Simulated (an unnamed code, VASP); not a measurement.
## Cross-check of K8Mg8F23 between VASP and the unnamed code

Wanted: the spread between two codes on one cell, functional and k mesh. The cell is taken from a series of runs on this material, whose earlier steps may have relaxed, scaled, displaced or heated it; both programs get it as it stands.

Main program and level: unnamed code; plane waves, with VASP 6.6.1 beside it; PBEsol.

### 1. The starting structure

The cell holds 39 atoms: 8 K, 8 Mg and 23 F. Cell: a = 7.972 Å, b = 7.972 Å, c = 7.972 Å, α = 90.0°, β = 90.0°, γ = 90.0°. It derives from KMgF3. Nearest the centre at fractional (0.250, 0.000, 0.000): Mg13 at 2.12 Å, Mg9 at 2.12 Å, F32 at 2.69 Å, F30 at 2.69 Å, F26 at 2.69 Å, F28 at 2.69 Å, F24 at 2.69 Å, F33 at 2.69 Å. The cell carries charge +1.

### 2. The unnamed code: G0W0 gap, PBEsol

The unnamed code runs on its PAW soft_1 files.

Quasiparticle shifts depend on high empty states and on the cores, so they are the hardest test of two PAW sets.

File input.yaml:

```yaml
crystal:
  lattice:
    - [7.9718, 0.0, 0.0]
    - [0.0, 7.9718, 0.0]
    - [0.0, 0.0, 7.9718]
  atoms:
    - { symbol: K, position: [0.25, 0.2597452281, 0.2597452281] }
    - { symbol: K, position: [0.25, 0.2597452281, 0.7402547719] }
    - { symbol: K, position: [0.25, 0.7402547719, 0.2597452281] }
    - { symbol: K, position: [0.25, 0.7402547719, 0.7402547719] }
    - { symbol: K, position: [0.75, 0.2557500089, 0.2557500089] }
    - { symbol: K, position: [0.75, 0.2557500089, 0.7442499911] }
    - { symbol: K, position: [0.75, 0.7442499911, 0.2557500089] }
    - { symbol: K, position: [0.75, 0.7442499911, 0.7442499911] }
    - { symbol: Mg, position: [-0.0154116946, 0.0, 0.0] }
    - { symbol: Mg, position: [0.0026961779, 0.0, 0.5] }
    - { symbol: Mg, position: [0.0026961779, 0.5, 0.0] }
    - { symbol: Mg, position: [-0.0012846693, 0.5, 0.5] }
    - { symbol: Mg, position: [0.5154116946, 0.0, 0.0] }
    - { symbol: Mg, position: [0.4973038221, 0.0, 0.5] }
    - { symbol: Mg, position: [0.4973038221, 0.5, 0.0] }
    - { symbol: Mg, position: [0.5012846693, 0.5, 0.5] }
    - { symbol: F, position: [0.25, 0.0, 0.5] }
    - { symbol: F, position: [0.25, 0.5, 0.0] }
    - { symbol: F, position: [0.25, 0.5, 0.5] }
    - { symbol: F, position: [0.75, 0.0, 0.0] }
    - { symbol: F, position: [0.75, 0.0, 0.5] }
    - { symbol: F, position: [0.75, 0.5, 0.0] }
    - { symbol: F, position: [0.75, 0.5, 0.5] }
    - { symbol: F, position: [0.016117359, 0.2431922604, 0.0] }
    - { symbol: F, position: [-0.001587352, 0.2493668021, 0.5] }
    - { symbol: F, position: [0.016117359, 0.7568077396, 0.0] }
    - { symbol: F, position: [-0.001587352, 0.7506331979, 0.5] }
    - { symbol: F, position: [0.483882641, 0.2431922604, 0.0] }
    - { symbol: F, position: [0.501587352, 0.2493668021, 0.5] }
    - { symbol: F, position: [0.483882641, 0.7568077396, 0.0] }
    - { symbol: F, position: [0.501587352, 0.7506331979, 0.5] }
    - { symbol: F, position: [0.016117359, 0.0, 0.2431922604] }
    - { symbol: F, position: [0.016117359, 0.0, 0.7568077396] }
    - { symbol: F, position: [-0.001587352, 0.5, 0.2493668021] }
    - { symbol: F, position: [-0.001587352, 0.5, 0.7506331979] }
    - { symbol: F, position: [0.483882641, 0.0, 0.2431922604] }
    - { symbol: F, position: [0.483882641, 0.0, 0.7568077396] }
    - { symbol: F, position: [0.501587352, 0.5, 0.2493668021] }
    - { symbol: F, position: [0.501587352, 0.5, 0.7506331979] }
total_charge: 1
kpoints:
  mp_grid: { grid: [2, 2, 2] }
hamiltonian:
  xc: pbesol
  pseudopotentials: { kind: paw, paw: { folder: soft_1 }, xc_functional: pbe }
scf:
  occupations: { method: fixed }
gw:
  n_empty_bands: 291
  ecut_chi: 52
  qp_bands: [v5, c5]
  qp_kpoints: band_edges
  screening: { model: contour_deformation }
```

Started as:

```sh
dft run input.yaml --threads 2 --pin off --max-ram 92160MiB --backend cuda --events-out ev --progress --plain --runs-dir out --devices 1 --max-vram 13GiB
```

Numbers of over 12 decimals in the logs are rounded to 6 here.

The program printed:

```text
GPUs: using 1 of 1 available (devices: 1).
Engine: dft, x86_64-unknown-linux-gnu
Pseudopotentials: kind: paw
Pseudopotential: K, paw, valence charge 9, recommended cutoff 420 eV (normal), soft_1/K.paw
Pseudopotential: Mg, paw, valence charge 10, recommended cutoff 420 eV (normal), soft_1/Mg.paw
[... 3 lines left out ...]
  correlation = pbesol_c
device memory: the entry about to start is reckoned to put 4.4 GiB on a device that reports 45.1 GiB free (of which the cap on the GPU budget leaves the run 13.0 GiB)
GPU FFT provider: cuFFT
GPU libraries: cuBLAS 13.8.2, cuFFT 12.4.0, cuSOLVER 12.3.4
Crystal: 39 atoms, lattice volume = 506.605 Å³
Basis set: ecut = 420 eV, 9843 PW (Γ)
Bands: 195, of which v1, the nominal top of the filled ones, is band 156 counted from 1 (155 counted from 0)
Symmetry: 16 space group operations
Space group: P4/mmm (ITA 123), of the structure as read, at distance tolerance 8.0e-5 Å
k-points: 6 of 8
Non-local potential: K, projectors of the file, l = 0: 3, l = 1: 2, l = 2: 2
Non-local potential: Mg, projectors of the file, l = 0: 3, l = 1: 2, l = 2: 1
Non-local potential: F, projectors of the file, l = 0: 2, l = 1: 2, l = 2: 1
PAW form: soft (Blöchl's): semilocal exchange-correlation on the pseudo side does not see the compensation charge
PAW frozen core: K, regenerated for the run's functional, and the local potential with it (the file was generated under x = pbe(κ = 0.804, μ = 0.219515), c = pbe(β = 0.066725))
PAW frozen core: Mg, regenerated for the run's functional, and the local potential with it (the file was generated under x = pbe(κ = 0.804, μ = 0.219515), c = pbe(β = 0.066725))
PAW frozen core: F, regenerated for the run's functional, and the local potential with it (the file was generated under x = pbe(κ = 0.804, μ = 0.219515), c = pbe(β = 0.066725))
PAW one-centre angular grid: K, 110 points (default); XC on 64 Gauss nodes
PAW one-centre angular grid: Mg, 110 points (default); XC on 64 Gauss nodes
PAW one-centre angular grid: F, 110 points (default); XC on 64 Gauss nodes
Initial density: superposition of atomic densities (chi_scale 0.1, normalization cell, long waves kept (reshape's long-wave potential 0.06 eV rms))
Initial wavefunctions: pseudopotential atomic-orbital guess
GPU buffer pool allocated for 157464 grid points (all kernels)
GPU transforms: local potential and band sums: pruned to the plane-wave sphere, on 54×54×54
Functional: x = pbesol(κ = 0.804, μ = 0.123457), c = pbesol(β = 0.046)
SCF iter   1: F=—  HF=-45933.241073 eV  |F-HF|=—  |Δ(HF+E_count)|=         —  Δρ=1.47e-1  dr2=8.81e1  ethr=3.10e-3  ⟨swp⟩=5.0  Hψ=4239  notcnv=0  defer=210
preconditioner: auto → Resta (q_TF=auto, 2.517 Å⁻¹)  ε∞=3.5  [insulator: Δε(μ)=3.769 eV  Ē_g=15.755 eV  n_scr=146 (ndim 8)  ℏωp=25.1 eV  f_vac=0.002  ε∞_Penn≈3.5]
SCF iter   2: F=—  HF=-45906.803251 eV  |F-HF|=—  |Δ(HF+E_count)|=    2.64e1  Δρ=5.16e-2  dr2=1.07e1  ethr=3.10e-3  ⟨swp⟩=3.2  Hψ=2567  notcnv=0  defer=219
SCF iter   3: F=—  HF=-45904.514375 eV  |F-HF|=—  |Δ(HF+E_count)|=    2.29e0  Δρ=2.17e-2  dr2=2.92e0  ethr=3.10e-3  ⟨swp⟩=2.2  Hψ=1653  notcnv=0  defer=208
SCF iter   4: F=—  HF=-45903.838626 eV  |F-HF|=—  |Δ(HF+E_count)|=   6.76e-1  Δρ=5.51e-3  dr2=1.47e-1  ethr=9.37e-4  ⟨swp⟩=2.7  Hψ=1746  notcnv=0  defer=220
SCF iter   5: F=—  HF=-45903.867587 eV  |F-HF|=—  |Δ(HF+E_count)|=   2.90e-2  Δρ=2.56e-3  dr2=2.15e-2  ethr=4.70e-5  ⟨swp⟩=3.0  Hψ=2131  notcnv=0  defer=221
SCF iter   6: F=—  HF=-45903.868929 eV  |F-HF|=—  |Δ(HF+E_count)|=   1.34e-3  Δρ=1.00e-3  dr2=4.20e-3  ethr=6.88e-6  ⟨swp⟩=3.0  Hψ=1753  notcnv=0  defer=221
SCF iter   7: F=—  HF=-45903.870984 eV  |F-HF|=—  |Δ(HF+E_count)|=   2.05e-3  Δρ=2.21e-4  dr2=5.10e-4  ethr=1.35e-6  ⟨swp⟩=3.0  Hψ=1750  notcnv=0  defer=221
SCF iter   8: F=—  HF=-45903.871802 eV  |F-HF|=—  |Δ(HF+E_count)|=   8.18e-4  Δρ=8.46e-5  dr2=7.35e-5  ethr=1.63e-7  ⟨swp⟩=3.0  Hψ=1925  notcnv=0  defer=217
SCF iter   9: F=—  HF=-45903.871976 eV  |F-HF|=—  |Δ(HF+E_count)|=   1.74e-4  Δρ=5.82e-5  dr2=1.06e-5  ethr=2.35e-8  ⟨swp⟩=3.0  Hψ=2007  notcnv=0  defer=213
SCF iter  10: F=—  HF=-45903.871979 eV  |F-HF|=—  |Δ(HF+E_count)|=   3.16e-6  Δρ=3.27e-5  dr2=3.34e-6  ethr=3.40e-9  ⟨swp⟩=2.0  Hψ=1668  notcnv=0  defer=213
SCF iter  11: F=—  HF=-45903.871980 eV  |F-HF|=—  |Δ(HF+E_count)|=   7.28e-7  Δρ=1.10e-5  dr2=4.10e-7  ethr=1.07e-9  ⟨swp⟩=2.0  Hψ=1621  notcnv=0  defer=213
SCF iter  12: F=-45903.871980 eV  HF=-45903.871980 eV  |F-HF|=1.78e-8  |Δ(HF+E_count)|=   1.82e-7  Δρ=3.64e-6  dr2=4.34e-8  ethr=3.21e-11  ⟨swp⟩=14.3  Hψ=6615  notcnv=0
SCF 1 converged in 12 iterations: F = -45903.871980 eV  dr2 = 4.34e-8
  greatest PAW one-centre occupation: 1.000 electrons in one spin orbital (limit 2), on the Mg atom at site 12 (counted from 0), in its partial waves of l = 0
[...]
k-point 5: bands = [... 152 lower, 2.3644, 2.3716, 2.3912, 2.4140, 9.3657, 11.4699, 11.9260, 11.9260, ... 35 higher]
--- G₀W₀: contour deformation, 5 samples at zero and on the imaginary axis and 2 off it, 8 q-points, 291 empty bands' worth ---
  eigenvalues of the whole cell's RPA ε∞ on this k-mesh (on a slab, of 1 + 4πα/V) = 1.9992, 1.9994, 1.9994; static W/v taken at q = 0 is 0.500166
  gw.qp_kpoints: band_edges: 6 of 6 stored k-points solved, in 1 pass; an edge of the gap read off the rows below is read off those points alone
    ik  band        ε_KS         Σx   Σc(E_QP)       V_xc       Z   E_QP_lin       E_QP  E_QP is
     0   152      2.4272   -31.6634     5.3506   -23.6920  0.8181    -0.2631    -0.1935  root
     0   153      2.6120   -31.9440     5.3992   -23.9476  0.8175    -0.0532     0.0148  root
     0   154      2.6301   -32.0123     5.4078   -24.0084  0.8174    -0.0340     0.0339  root
     0   155      2.6698   -31.9369     5.3834   -23.9530  0.8193     0.0035     0.0693  root
     0   156      2.6698   -31.9369     5.3834   -23.9530  0.8193     0.0035     0.0693  root
     0   157      8.8291    -5.7258    -2.7152    -9.9491  0.8922    10.3489    10.3371  root
     0   158     10.7010    -6.7364    -2.8150   -11.3599  0.8858    12.5288    12.5096  root
     0   159     12.3501    -7.8735    -3.0347   -13.2175  0.8829    14.6928    14.6594  root
     0   160     12.3696    -7.5151    -2.8897   -12.5798  0.8837    14.5723    14.5446  root
     0   161     12.3696    -7.5151    -2.8897   -12.5798  0.8837    14.5723    14.5446  root
     1   152      2.3526   -31.5399     5.3975   -23.5152  0.8156    -0.3472    -0.2745  root
     1   153      2.3670   -31.4477     5.3600   -23.4485  0.8183    -0.3424    -0.2723  root
     1   154      2.4181   -31.4139     5.3579   -23.4196  0.8182    -0.2880    -0.2183  root
     1   155      2.4289   -31.6184     5.3602   -23.6305  0.8178    -0.2691    -0.1988  root
     1   156      2.6694   -31.9358     5.3833   -23.9523  0.8193     0.0035     0.0692  root
     1   157      9.1703    -5.8318    -2.5824    -9.8482  0.8883    10.6157    10.6043  root
     1   158     10.7323    -7.9571    -2.9177   -12.8778  0.8887    12.7555    12.7353  root
     1   159     11.4193    -7.4954    -2.8569   -12.3286  0.8838    13.4188    13.3956  root
     1   160     12.4363    -7.5482    -3.0298   -12.9572  0.8830    14.8515    14.8154  root
     1   161     12.8123    -6.9683    -2.9409   -12.0459  0.8832    14.9782    14.9489  root
     2   152      2.3436   -31.4185     5.3563   -23.4250  0.8189    -0.3625    -0.2936  root
     2   153      2.3436   -31.4185     5.3563   -23.4250  0.8189    -0.3625    -0.2936  root
     2   154      2.3607   -31.5358     5.3445   -23.5668  0.8188    -0.3321    -0.2638  root
     2   155      2.4321   -31.5841     5.3699   -23.5810  0.8174    -0.2720    -0.2011  root
[...]
5   154      2.3716   -31.4756     5.3220   -23.5317  0.8196    -0.3179    -0.2503  root
     5   155      2.3912   -31.4786     5.3677   -23.4581  0.8185    -0.3321    -0.2616  root
     5   156      2.4140   -31.5642     5.3791   -23.5404  0.8174    -0.3024    -0.2308  root
     5   157      9.3657    -5.4645    -2.5548    -9.4094  0.8869    10.7670    10.7558  root
     5   158     11.4699    -7.7660    -2.9435   -12.8541  0.8857    13.6400    13.6145  root
     5   159     11.9260    -8.1278    -2.9746   -13.2975  0.8842    14.1482    14.1211  root
     5   160     11.9260    -8.1278    -2.9746   -13.2975  0.8842    14.1482    14.1211  root
     5   161     12.0665    -7.8121    -2.9840   -12.9694  0.8855    14.2664    14.2397  root
```

It took 27 s on 1 × NVIDIA H100 80GB HBM3 (shared by up to 6 runs) with 2 threads of AMD EPYC 7R13 (Zen 3), shared host; peak memory 1.8 GiB.

### 3. VASP: G0W0 gap, PBEsol

The same cell, functional and mesh now go to VASP, with its own data sets.

Lines of VASP's logs that name or quote its potential files are left out.

The run reads the wave functions of an earlier VASP run, which isn't shown here.

File INCAR:

```
SYSTEM = K8Mg8F23
PREC = Accurate
ENCUT = 520
ISMEAR = 0
SIGMA = 0.01
LREAL = Auto
GGA = PS
NELECT = 312
NBANDS = 447
ALGO = EVGW0
NELMGW = 1
ENCUTGW = 52
NOMEGA = 64
PRECFOCK = Fast
NBANDSGW = 164
LWAVE = .FALSE.
LCHARG = .FALSE.
```

File POSCAR:

```
K8Mg8F23
1.0
    7.9718000000      0.0000000000      0.0000000000
    0.0000000000      7.9718000000      0.0000000000
    0.0000000000      0.0000000000      7.9718000000
K Mg F
8 8 23
Direct
    0.2500000000      0.2597452281      0.2597452281
    0.2500000000      0.2597452281      0.7402547719
    0.2500000000      0.7402547719      0.2597452281
    0.2500000000      0.7402547719      0.7402547719
    0.7500000000      0.2557500089      0.2557500089
    0.7500000000      0.2557500089      0.7442499911
    0.7500000000      0.7442499911      0.2557500089
    0.7500000000      0.7442499911      0.7442499911
    0.9845883054      0.0000000000      0.0000000000
    0.0026961779      0.0000000000      0.5000000000
    0.0026961779      0.5000000000      0.0000000000
    0.9987153307      0.5000000000      0.5000000000
    0.5154116946      0.0000000000      0.0000000000
    0.4973038221      0.0000000000      0.5000000000
    0.4973038221      0.5000000000      0.0000000000
    0.5012846693      0.5000000000      0.5000000000
    0.2500000000      0.0000000000      0.5000000000
    0.2500000000      0.5000000000      0.0000000000
    0.2500000000      0.5000000000      0.5000000000
    0.7500000000      0.0000000000      0.0000000000
    0.7500000000      0.0000000000      0.5000000000
    0.7500000000      0.5000000000      0.0000000000
    0.7500000000      0.5000000000      0.5000000000
    0.0161173590      0.2431922604      0.0000000000
    0.9984126480      0.2493668021      0.5000000000
    0.0161173590      0.7568077396      0.0000000000
    0.9984126480      0.7506331979      0.5000000000
    0.4838826410      0.2431922604      0.0000000000
    0.5015873520      0.2493668021      0.5000000000
    0.4838826410      0.7568077396      0.0000000000
    0.5015873520      0.7506331979      0.5000000000
    0.0161173590      0.0000000000      0.2431922604
    0.0161173590      0.0000000000      0.7568077396
    0.9984126480      0.5000000000      0.2493668021
    0.9984126480      0.5000000000      0.7506331979
    0.4838826410      0.0000000000      0.2431922604
    0.4838826410      0.0000000000      0.7568077396
    0.5015873520      0.5000000000      0.2493668021
    0.5015873520      0.5000000000      0.7506331979
```

File KPOINTS:

```
Automatic mesh
0
Gamma
2 2 2
0 0 0
```

Potentials, in the order of the species: K_sv_GW, Mg_sv_GW and F_GW (PBE family, release 64).

Started as:

```sh
export OMP_NUM_THREADS=3
mpirun -np 1 vasp_std
```

The program printed:

```text
[banner, memory and clock lines left out]
running    1 mpi-ranks, on    1 nodes
[...]
Offloading initialized ...    1 GPUs detected
[...]
|                                                                             |
|               ----> ADVICE to this user running VASP <----                  |
|                                                                             |
|     You enforced a specific xc type in the INCAR file but a different       |
|     [... a line on the potential file left out ...]
|     I HOPE YOU KNOW WHAT YOU ARE DOING!                                     |
|                                                                             |

|                                                                             |
|           W    W    AA    RRRRR   N    N  II  N    N   GGGG   !!!           |
|           W    W   A  A   R    R  NN   N  II  NN   N  G    G  !!!           |
|           W    W  A    A  R    R  N N  N  II  N N  N  G       !!!           |
[...]
total number of BLAS operations       2453.62 Gflops
NQ=   2    0.5000    0.0000    0.0000,
|.........|.........|.........|.........|.........|.........|.........|.........
[... 15 lines left out ...]
|.........|.........|.........|.........|.........|.........|.........|.........
 performed      10222000 updates of chi_q(r,r)
 total number of BLAS operations      14888.00 Gflops
 resolving degeneracies of screened two electron integrals

 calculate QP shifts <psi_nk| G(iteration)W_0 |psi_nk>: iteration 1
 entering main loop
[key lines of the parts left out:]
E-fermi :   3.2191
```

Parts of OUTCAR (step 3):

```text
 QP shifts <psi_nk| G(iteration)W_0 |psi_nk>: iteration 1
 for sc-GW calculations column KS-energies equals QP-energies in previous step
 and V_xc(KS)=  KS-energies - (<T + V_ion + V_H > + <T+V_H+V_ion>^1  + <V_x>^1)
 k-point   1 :       0.0000    0.0000    0.0000
  band No.  KS-energies  QP-energies   sigma(KS)   V_xc(KS)     V^pw_x(r,r')   Z            occupation Imag(sigma)
    ...
    153       0.0873      -2.7623     -26.1138     -22.6117     -30.6885       0.8137       2.0000       0.2545
    154       0.1051      -2.7465     -26.1706     -22.6692     -30.7528       0.8144       2.0000       0.2546
    155       0.1449      -2.7227     -26.1350     -22.6199     -30.6987       0.8158       2.0000       0.2504
    156       0.1449      -2.7227     -26.1350     -22.6199     -30.6987       0.8158       2.0000       0.2504
    157       6.2922       7.8190      -7.4076      -9.1282      -4.9012       0.8874       0.0000      -0.1267
    158       8.1662       9.9968      -8.3557     -10.4332      -5.7998       0.8812       0.0000      -0.1374
    159       9.8086      12.1369      -9.4342     -12.0841      -6.7520       0.8787       0.0000      -0.1454
    160       9.8392      12.0118      -9.0613     -11.5351      -6.4861       0.8783       0.0000      -0.1378
    ...

[... 3 further parts left out ...]
[key lines of the parts left out:]
E-fermi :   3.2191
```

### 4. Side by side

Known differences besides the potentials themselves: fixed occupations in the unnamed code, narrow Gaussian smearing in VASP; the cutoff is 420 eV in the unnamed code and 520 eV in VASP (PREC = Accurate, projectors in real space); the unnamed code makes its cores anew for this functional, VASP keeps those of its PBE data sets; VASP leaves aspherical gradient terms in its spheres out (LASPH is not set), the unnamed code keeps them; the unnamed code integrates over frequency by contour deformation, VASP on a grid of NOMEGA points; the unnamed code's G0W0 levels solve the quasiparticle equation, VASP's are linearised. Total energies have different zeros and are not compared.

Compared:

```csv
quantity,unnamed code,VASP,difference
G0W0 gap on the mesh (eV),10.27,10.54,-0.27
Kohn-Sham gap under it (eV),6.16,6.15,+0.01
```

The cell carries a charge of +1 e against a uniform background, so its pressure also hangs on how the neutralising background is counted, and in a defect's cell a gap may be the spacing between its levels.

### 5. Outcome

| Quantity | Value |
| --- | --- |
| difference in G0W0 gap on the mesh (G0W0 gap, PBEsol) | -0.27 eV |

In words: The difference in G0W0 gap on the mesh is -0.27 eV (G0W0 gap, PBEsol). What causes the difference of the G0W0 gap, PBEsol pair stays open here. How closely two codes agree says nothing of how well the functional describes the real material.

### Rerun on a finer frequency grid

One setting of VASP's run of step 3 needs a second look, although the log doesn't warn of it: the frequency grid. With NOMEGA = 64 and the range left to VASP, the grid reaches 241 eV, and near 10 eV its points lie 1.68 eV apart. A coarse grid also brings a wide broadening, because the default CSHIFT goes as OMEGAMAX/NOMEGA, and that shifts the quasiparticle levels.

The cure is more frequencies, with the end of the grid's dense part (OMEGAMAX) set by hand. CSHIFT is fixed as well, or the broadening would change with every grid. After a fresh ground state and empty bands, the GW step runs with these changes:

```diff
-NBANDS = 447
+NBANDS = 448
-NOMEGA = 64
+NOMEGA = 384
+MAXMEM = 1400
+OMEGAMAX = 30
+CSHIFT = 0.2
```

MAXMEM only caps each rank's memory. NBANDS is rounded up to a multiple of the ranks. Started by `mpirun -np 32 vasp_std`, it gives these band edges in OUTCAR:

```text
 k-point   1 :       0.0000    0.0000    0.0000
  band No.  KS-energies  QP-energies   sigma(KS)   V_xc(KS)     V^pw_x(r,r')   Z            occupation Imag(sigma)
    ...
    156       0.1449      -2.7039     -26.1015     -22.6200     -30.6987       0.8183       2.0000       0.0407
    157       6.2921       7.7945      -7.4405      -9.1283      -4.9011       0.8902       0.0000      -0.0212
```

One finer run alone wouldn't show convergence, so it is part of a series:

| run | NOMEGA | OMEGAMAX (eV) | CSHIFT (eV) | spacing near 10 eV (eV) | gap (eV) |
| --- | --- | --- | --- | --- | --- |
| first run | 64 | default | default | 1.68 | 10.542 |
| the same again | 64 | default | default | 1.67 | 10.540 |
| test | 192 | 30 | 0.4 | 0.30 | 10.497 |
| test | 192 | 30 | 0.2 | 0.30 | 10.497 |
| rerun | 384 | 30 | 0.2 | 0.15 | 10.498 |

Doubling the grid from 192 to 384 points moves the gap by 2 meV. Halving the broadening from 0.4 to 0.2 eV moves it by under 1 meV. So the frequency integration is now good to about 0.02 eV. The first run was on 1 × NVIDIA H100 80GB HBM3 (shared with other runs) with 1 MPI rank × 3 threads of AMD EPYC 7R13 (Zen 3), shared host. The new runs used another build of VASP 6.6.1, on 32 MPI ranks of AMD EPYC (Zen 5) in a virtual machine, shared host.

The quasiparticle gap on this mesh is 10.50 eV, not 10.54 eV: the first grid put it 0.04 eV too high. The GW correction to the starting gap is +4.35 eV in place of +4.40 eV. Anything else that rests on VASP's first quasiparticle levels still carries the first grid's error. Convergence in the bands, the response cutoff and the k mesh is a separate matter, which this test doesn't settle.

Beside the unnamed code, whose run is unchanged:

| quantity (eV) | unnamed code | VASP, first | VASP, rerun | difference, first | difference, rerun |
| --- | --- | --- | --- | --- | --- |
| G0W0 gap | 10.27 | 10.54 | 10.50 | -0.27 | -0.23 |

The two programs' G0W0 gaps were 0.27 eV apart, and now are 0.23 eV apart. Part of the first difference came from VASP's frequency grid.

[Lines on the potential files, build, host, timing and source positions are cut from VASP's logs without a mark.]

[Logs are printed without paths, hosts, clocks, repeated set-up lines and the standing remarks that a program may print on its own settings, such as how far it seeks lower states.]

[Hosts, paths, dates, database ids (printed as entryN), source tags and the programs' standing remarks are cut or masked in the printed files.]

[VASP runs that did not converge can be left out without a line of their own.]
